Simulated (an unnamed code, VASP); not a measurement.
**One calculation of Ba3O, two programs**

```
Ba O
1.0
     4.90205    0.00000    0.00000
     0.00000    4.90205    0.00000
     0.00000    0.00000    4.90205
Ba O
3 1
Direct
  0.00000 0.50000 0.50000
  0.50000 0.00000 0.50000
  0.50000 0.50000 0.00000
  0.00000 0.00000 0.00000
```

Alike in both runs: task relaxation of cell and atoms; functional PBE; k mesh 10 × 10 × 10; occupations gaussian, width 0.1 eV; no spin polarisation.

|  | VASP | unnamed code |
| --- | --- | --- |
| version | VASP 6.6.1 | unnamed code |
| potentials or method | VASP PAW PBE potentials, release 64 (Ba_sv, O), cutoff 600 eV | scalar-relativistic, plane waves, PAW |
| valence electrons in the cell | 36 | 36 |

VASP gave:

* gap on the k mesh at the Fermi level, each at its own relaxed structure (eV): none
* relaxed volume (Å³/atom): 35.14
* relaxed cell length with the largest relative difference (Å): 5.199

Estimate the unnamed code's values.

gap on the k mesh at the Fermi level, each at its own relaxed structure (eV): none; relaxed volume (Å³/atom): 33.09; relaxed cell length with the largest relative difference (Å): 5.096.

A gap of «none» marks a metal or a gap that the smearing closes.

Spin-orbit coupling is off throughout. Noted on VASP's run: the volume moved by over 15 %; too few bands were computed for a metal, which may touch its energy and stress.

Cost of the runs:

- unnamed code: 43 s of wall time on 1 thread of an Intel Xeon 6975P-C (Granite Rapids), started by `dft run input.yaml --threads 1 --pin off --max-ram 2560MiB --backend cpu --events-out ev --progress --plain --runs-dir out`.

Each time is that of a single run on a host shared with other jobs, which can slow it. The unnamed code's time covers its whole relaxation, of 7 steps. The unnamed code was a development build. These times show the scale of the cost.

A closer look at the VASP input:

The output of the VASP run above holds a warning:

```
Your highest band is occupied at some k-points! Unless you are
performing a calculation for an insulator or semiconductor, without
unoccupied bands, you have included TOO FEW BANDS!! Please increase
the parameter NBANDS in file INCAR to ensure that the highest band
is unoccupied at all k-points. It is always recommended to include
a few unoccupied bands to accelerate the convergence of
molecular-dynamics runs (even for insulators or semiconductors),
since the presence of unoccupied bands improves wavefunction
prediction and helps to suppress 'band-crossings'.
```

With 22 bands the highest one wasn't always empty. A run without an empty band can't tell whether further states should be occupied, and if they should, its results are off.

So the calculation was run again with this line in the INCAR, and nothing else changed:

```
NBANDS = 31
```

The warning no longer appears.

|  | first run | second run |
| --- | --- | --- |
| energy per atom, σ → 0 (eV) | -2.6396 | -2.6441 |
| relaxed volume per atom (Å³) | 35.14 | 34.94 |
| relaxed length of the first cell vector (Å) | 5.199 | 5.189 |

With the change the energy per atom falls by 0.0045 eV. As far as this setting goes, the second run's values are the better ones. But the second run ends far from its input cell, whose plane waves it kept, so it should be relaxed again from there. The other settings and the input cell are as before, and weren't tested.

Both runs used VASP 6.6.1, the later one in a build with local bug fixes that don't change this comparison.
